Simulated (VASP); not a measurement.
# BaCd2As2 with AM05: from relaxation to properties, part 2 of 2

What structure does BaCd2As2 take at this level, and what are its properties? The start is a computed cell from the Materials Project.

VASP 6.6.1, plane waves and PAW; the level of theory is named at each step.

So far, gap on the k-mesh (eV): step 2 (relaxing cell and atoms (AM05)) 0.243; step 3 (second relaxation) 0.246; step 4 (density, ELF and potential (AM05)) 0.246; step 6 (total and projected DOS (AM05)) 0.249; step 7 (independent-particle dielectric function (AM05)) 0.250. The relaxed cell has a = 4.514, c = 7.641 Å (conventional setting).

**8. Band structure (AM05 + SOC)**

This step: AM05, spin-orbit coupling; plane waves and PAW (Ba_sv, Cd, As) (VASP 6.6.1).

The mesh alone shows little of the dispersion and can miss band extrema, so KPOINTS_OPT adds a path through the symmetry points after the self-consistent cycle. Spin-orbit coupling needs spinors and the noncollinear program, where each band holds one electron.

INCAR reads:

```
SYSTEM = BaCd2As2
PREC = Accurate
ENCUT = 400
EDIFF = 1E-06
NELM = 100
ISMEAR = 1
SIGMA = 0.2
LREAL = .FALSE.
ALGO = Normal
GGA = AM
LNONCOLLINEAR = .TRUE.
MAGMOM = 0 0 0 0 0 0 0 0 0 0 0 0 0 0 0
NBANDS = 56
GGA_COMPAT = .FALSE.
LASPH = .TRUE.
LSORBIT = .TRUE.
LORBIT = 11
LWAVE = .FALSE.
LCHARG = .FALSE.
KPAR = 4
```

POSCAR reads:

```
BaCd2As2
1.0
    4.5135363115      0.0000000000      0.0000000000
   -2.2567681558      3.9088371066      0.0000000000
    0.0000000000      0.0000000000      7.6413310683
Ba Cd As
1 2 2
Direct
    0.0000000000      0.0000000000      0.0000000000
    0.6666666700      0.3333333300      0.3707542473
    0.3333333300      0.6666666700      0.6292457527
    0.6666666700      0.3333333300      0.7371056936
    0.3333333300      0.6666666700      0.2628943064
```

KPOINTS reads:

```
Automatic mesh
0
Gamma
4 4 2
0 0 0
```

KPOINTS_OPT reads:

```
Line mode
16
Line-mode
Reciprocal
  0.00000000   0.00000000   0.00000000 GAMMA
  0.50000000   0.00000000   0.00000000 M

  0.50000000   0.00000000   0.00000000 M
  0.33333333   0.33333333   0.00000000 K

  0.33333333   0.33333333   0.00000000 K
  0.00000000   0.00000000   0.00000000 GAMMA

  0.00000000   0.00000000   0.00000000 GAMMA
  0.00000000   0.00000000   0.50000000 A

  0.00000000   0.00000000   0.50000000 A
  0.50000000   0.00000000   0.50000000 L

  0.50000000   0.00000000   0.50000000 L
  0.33333333   0.33333333   0.50000000 H

  0.33333333   0.33333333   0.50000000 H
  0.00000000   0.00000000   0.50000000 A

  0.50000000   0.00000000   0.50000000 L
  0.50000000   0.00000000   0.00000000 M

  0.33333333   0.33333333   0.00000000 K
  0.33333333   0.33333333   0.50000000 H
```

The projector-augmented-wave data sets are Ba_sv, Cd and As (PBE family, release 64).

The run is started by

```bash
$ mpirun -np 4 vasp_ncl
```

Elapsed: 3.4 min, on 4 MPI ranks of Intel Xeon 6975P-C (Granite Rapids), shared host; peak memory 1.7 GiB; 11 min of CPU time.

LASPH is switched on together with spin-orbit coupling, so the change from the scalar run holds both.

This step gave:

| Item | Value |
| --- | --- |
| bands | 56 |
| irreducible k-points | 8 |
| free energy (TOTEN) | -16.73 eV |
| energy at zero smearing | -16.73 eV |
| Fermi energy | 3.026 eV |
| pressure | 0.03205 GPa |
| least gap on mesh and path | 0.1421 eV |
| least direct gap on mesh and path | 0.1421 eV |

On-site spin-orbit energy by atom:

```
atom  on-site spin-orbit energy (eV)
 Ba1                          -0.396
 Cd2                          -0.060
 Cd3                          -0.060
 As4                          -0.027
 As5                          -0.027
```

The electronic bands at the labelled points (eV, zero at the valence-band top; v1 is the highest filled band, c1 the lowest empty one):

```csv
point,v4,v3,v2,v1,c1,c2,c3,c4
Γ,-0.09,-0.09,0.00,0.00,0.14,0.14,0.36,0.36
0.47 of the way,-1.02,-1.02,-0.84,-0.84,1.25,1.25,1.57,1.57
M,-1.97,-1.97,-1.47,-1.47,0.77,0.77,2.66,2.66
0.47 of the way,-1.93,-1.93,-1.45,-1.45,1.72,1.72,2.49,2.49
K,-1.80,-1.80,-1.51,-1.51,2.51,2.51,2.55,2.55
0.53 of the way,-1.46,-1.46,-0.64,-0.64,1.45,1.45,2.04,2.04
Γ,-0.09,-0.09,0.00,0.00,0.14,0.14,0.36,0.36
0.53 of the way,-0.49,-0.49,-0.31,-0.31,0.20,0.20,1.15,1.15
A,-0.86,-0.86,-0.70,-0.70,0.17,0.17,1.40,1.40
0.47 of the way,-1.31,-1.31,-0.75,-0.75,1.32,1.32,1.93,1.93
L,-0.98,-0.98,-0.75,-0.75,0.85,0.85,1.75,1.75
0.47 of the way,-1.58,-1.58,-1.15,-1.15,1.22,1.22,2.39,2.39
H,-1.86,-1.86,-1.83,-1.83,1.98,1.98,2.02,2.02
0.47 of the way,-1.35,-1.35,-1.17,-1.17,1.70,1.70,1.85,1.85
A,-0.86,-0.86,-0.70,-0.70,0.17,0.17,1.40,1.40
jump to L,-0.98,-0.98,-0.75,-0.75,0.85,0.85,1.75,1.75
0.47 of the way,-1.48,-1.48,-1.07,-1.07,0.89,0.89,2.19,2.19
M,-1.97,-1.97,-1.47,-1.47,0.77,0.77,2.66,2.66
jump to K,-1.80,-1.80,-1.51,-1.51,2.51,2.51,2.55,2.55
0.47 of the way,-1.82,-1.82,-1.80,-1.80,2.23,2.23,2.23,2.23
H,-1.86,-1.86,-1.83,-1.83,1.98,1.98,2.02,2.02
```

Of the projections kept (Ba, Cd, As), the largest for each band there; the rest of the weight can lie on other orbitals:

```csv
point,v4,v3,v2,v1,c1,c2,c3,c4
Γ,As 0.76,As 0.76,As 0.80,As 0.80,As 0.51,As 0.51,Cd 0.66,Cd 0.66
M,As 0.68,As 0.68,As 0.64,As 0.64,Cd 0.39,Cd 0.39,Cd 0.43,Cd 0.43
K,As 0.62,As 0.62,As 0.67,As 0.67,Ba 0.35,Ba 0.35,Ba 0.37,Ba 0.37
Γ,As 0.76,As 0.76,As 0.80,As 0.80,As 0.51,As 0.51,Cd 0.66,Cd 0.66
A,As 0.64,As 0.64,As 0.73,As 0.73,Cd 0.68,Cd 0.68,Cd 0.51,Cd 0.51
L,As 0.74,As 0.74,As 0.75,As 0.75,Ba 0.69,Ba 0.69,Cd 0.68,Cd 0.68
```

Force by atom:

```
atom  x (eV/Å)  y (eV/Å)  z (eV/Å)    size
 Ba1    0.0000    0.0000    0.0000  0.0000
 Cd2    0.0000    0.0000    0.0185  0.0185
 Cd3    0.0000    0.0000   -0.0185  0.0185
 As4    0.0000    0.0000    0.0687  0.0687
 As5    0.0000    0.0000   -0.0687  0.0687
```

The gap moves by -0.10 eV against AM05, which ran on another mesh.

**9. Summary of results**

```json
{"relaxed volume": "26.96 Å³/atom", "relaxed conventional cell a, b, c": "4.514, 4.514, 7.641 Å; angles 90.0, 90.0, 120.0°", "space group after relaxing, within 0.02 Å": "P-3m1 (No. 164)", "band gap": "0.246 eV, direct", "gap among the points of the DOS mesh alone, an upper bound": "0.249 eV", "strongest peak of ε2, mean over directions": "0.278 eV", "band gap (AM05 + SOC)": "0.142 eV, direct"}
```

What this shows: With AM05, BaCd2As2 relaxes to 26.96 Å³/atom in space group P-3m1 (held by the symmetry of the run) and has a direct gap of 0.246 eV. Band structure (AM05): On this path the gap is direct, 0.25 eV, with the valence top at Γ and the conduction bottom at Γ. Band structure (AM05 + SOC): On this path the gap is direct, 0.14 eV, with the valence top at Γ and the conduction bottom at Γ. LASPH was switched on together with spin-orbit coupling, so shifts put down to the coupling hold both changes. Semilocal functionals usually underestimate gaps. No search among competing phases was made, and a listed structure need not be the one stable at ambient conditions. All values are for a static lattice at zero temperature.

**Going back: too coarse a k mesh for the spectrum**

The run discussed here is shown in an earlier part, not in this one.

The spectrum of the optics run of BaCd2As2 at AM05 comes from a 7×7×4 mesh. Its lowest transition, of 0.25 eV at (0, 0, 0), stands for the whole share of the zone that belongs to that point, though the bands part quickly away from it. Low transitions weigh most, so that one point makes a false peak at the gap and raises the static constant. VASP doesn't warn of that.

Below, "first run" is the optics run of BaCd2As2 at AM05. The reruns have denser meshes. Changes from the first run's INCAR to the rerun's:

```diff
-KPAR = 4
```

The rerun's KPOINTS:

```
Automatic mesh
0
Gamma
36 36 20
0 0 0
```

KPAR sets how the ranks divide the work, and VASP may round the number of bands up to suit it. Started by `mpirun -np 8 vasp_std`, the last run ends with:

```text
DAV:  13    -0.165429147024E+02   -0.46686E-05   -0.47594E-06343808   0.565E-03    0.524E-03
DAV:  14    -0.165429158680E+02   -0.11656E-05   -0.86763E-07312512   0.213E-03    0.134E-03
DAV:  15    -0.165429160291E+02   -0.16113E-06   -0.38343E-07304320   0.132E-03
   1 F= -.16542916E+02 E0= -.16543322E+02  d E =0.121887E-02
 optical routines
 imaginary and real dielectric function
 recalculating local potential from charge density
 direction            1
 direction            2
 direction            3
```

The runs side by side:

| run | k mesh | ε1(0) xx | ε1(0) zz | mean ε2 from 0 to 1 eV | strongest peak of ε2 (eV) | wall time |
| --- | --- | --- | --- | --- | --- | --- |
| first run | 7×7×4 | 76.7 | 28.6 | 17.08 | 0.28 | 36 s on 4 ranks |
| the same again | 7×7×4 | 76.7 | 28.6 | 17.08 | 0.28 | 49 s on 4 ranks |
| test | 14×14×8 | 24.2 | 16.4 | 3.98 | 3.15 | 4.7 min on 4 ranks |
| test | 22×22×12 | 19.4 | 15.4 | 2.65 | 2.99 | 8.4 min on 16 ranks |
| test | 28×28×14 | 19.4 | 15.8 | 2.60 | 2.92 | 13 min on 8 ranks |
| rerun | 36×36×20 | 19.5 | 15.8 | 2.57 | 2.91 | 31 min on 8 ranks |

The last two rows agree within 0.01 eV and 0.1 in the columns without a unit, so the tabulated values have converged to about that. The first run was on 4 MPI ranks of Intel Xeon 6975P-C (Granite Rapids), shared host. The later ones used another build of VASP 6.6.1, on AMD EPYC (Zen 3 and Zen 4) in virtual machines on shared hosts, so their times compare only roughly.

ε1(0) xx goes from 76.7 to 19.5, ε1(0) zz goes from 28.6 to 15.8 (-44.7 %), the mean ε2 from 0 to 1 eV goes from 17.08 to 2.57 and the strongest peak of ε2 goes from 0.28 to 2.91 eV. The first spectrum's peak at the gap came from the mesh, and its static constant and anything derived from it at low energy, such as the refractive index, don't hold.

[Lines on the potential files, build, host, timing and source positions are cut from VASP's logs without a mark.]

[Logs are printed without paths, hosts, clocks, repeated set-up lines and the standing remarks that a program may print on its own settings, such as how far it seeks lower states.]

[Hosts, paths, dates, database ids (printed as entryN), source tags and the programs' standing remarks are cut or masked in the printed files.]

[In band tables of VASP the shares of atoms and orbitals are scaled to a sum of 1 inside the atoms' spheres.]
